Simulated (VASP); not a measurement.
A run of VASP 6.6.1 is set up as follows.

The input INCAR:

```
PREC = Accurate
ENCUT = 600
EDIFF = 1E-7
ISMEAR = -1
SIGMA = 0.02
LREAL = F
LASPH = T
NELM = 60
ALGO = Normal
ISIF = 3
LWAVE = F
LCHARG = F
GGA = PE
IBRION = 2
NSW = 100
EDIFFG = -0.01
```

File KPOINTS:

```
Automatic mesh
0
Gamma
  4 4 4
```

The input POSCAR:

```
KOsS3
1.0
    4.9797000000      0.0000000000      0.0000000000
    0.0000000000      4.9797000000      0.0000000000
    0.0000000000      0.0000000000      4.9797000000
K Os S
1 1 3
Direct
    0.0000000000      0.0000000000      0.0000000000
    0.5000000000      0.5000000000      0.5000000000
    0.5000000000      0.5000000000      0.0000000000
    0.5000000000      0.0000000000      0.5000000000
    0.0000000000      0.5000000000      0.5000000000
```

Potentials or basis: VASP PAW PBE potentials, release 64 (K_sv, Os, S).

Launch:

```console
$ cat potpaw_PBE.64/K_sv/POTCAR potpaw_PBE.64/Os/POTCAR potpaw_PBE.64/S/POTCAR > POTCAR
$ mpirun -np 1 vasp_std > vasp.out
```

**Question.** What does it give for the relaxed volume?

**Answer.** 21.26 Å³/atom.

**Question.** Predict the space group after relaxing (to 0.05 Å).

**Answer.** Pm-3m (No. 221).

**Question.** What does it give for the relaxed cell?

**Answer.** a = 4.737 Å, b = 4.737 Å, c = 4.737 Å, α = 90.00°, β = 90.00°, γ = 90.00°.

Step by step:
```
step  energy change (eV)  largest force (eV/Å)  pressure (GPa)  volume (Å³)
   1              0.0000                0.0000           -8.00       123.48
   2             -0.4771                0.0000            3.11       102.74
   3             -0.5102                0.0000           -0.01       106.29
```

Cost: the PBE cell relaxation behind this (5 atoms in its input) took 64 s of wall time on one MPI rank of AMD EPYC 9R45 (Zen 5). The host was shared, so the time is rough.

A second look at the settings:

There is a warning in the output of the VASP run above:

```
Your highest band is occupied at some k-points! Unless you are
performing a calculation for an insulator or semiconductor, without
unoccupied bands, you have included TOO FEW BANDS!! Please increase
the parameter NBANDS in file INCAR to ensure that the highest band
is unoccupied at all k-points. It is always recommended to include
a few unoccupied bands to accelerate the convergence of
molecular-dynamics runs (even for insulators or semiconductors),
since the presence of unoccupied bands improves wavefunction
prediction and helps to suppress 'band-crossings'.
```

With 21 bands the highest one wasn't always empty. A run without an empty band can't tell whether further states should be occupied, and if they should, its results are off.

The run was repeated with this line in the INCAR, all else as before:

```
NBANDS = 30
```

The warning no longer appears.

|  | first run | second run |
| --- | --- | --- |
| relaxed volume per atom (Å³) | 21.26 | 21.26 |
| relaxed length of the first cell vector (Å) | 4.737 | 4.737 |

Here the values hardly move, which could only be known by checking.

Both runs used VASP 6.6.1, the later one in a build with local bug fixes. The second took 149 s on one core of an Intel Xeon Platinum 8375C, on a shared host.
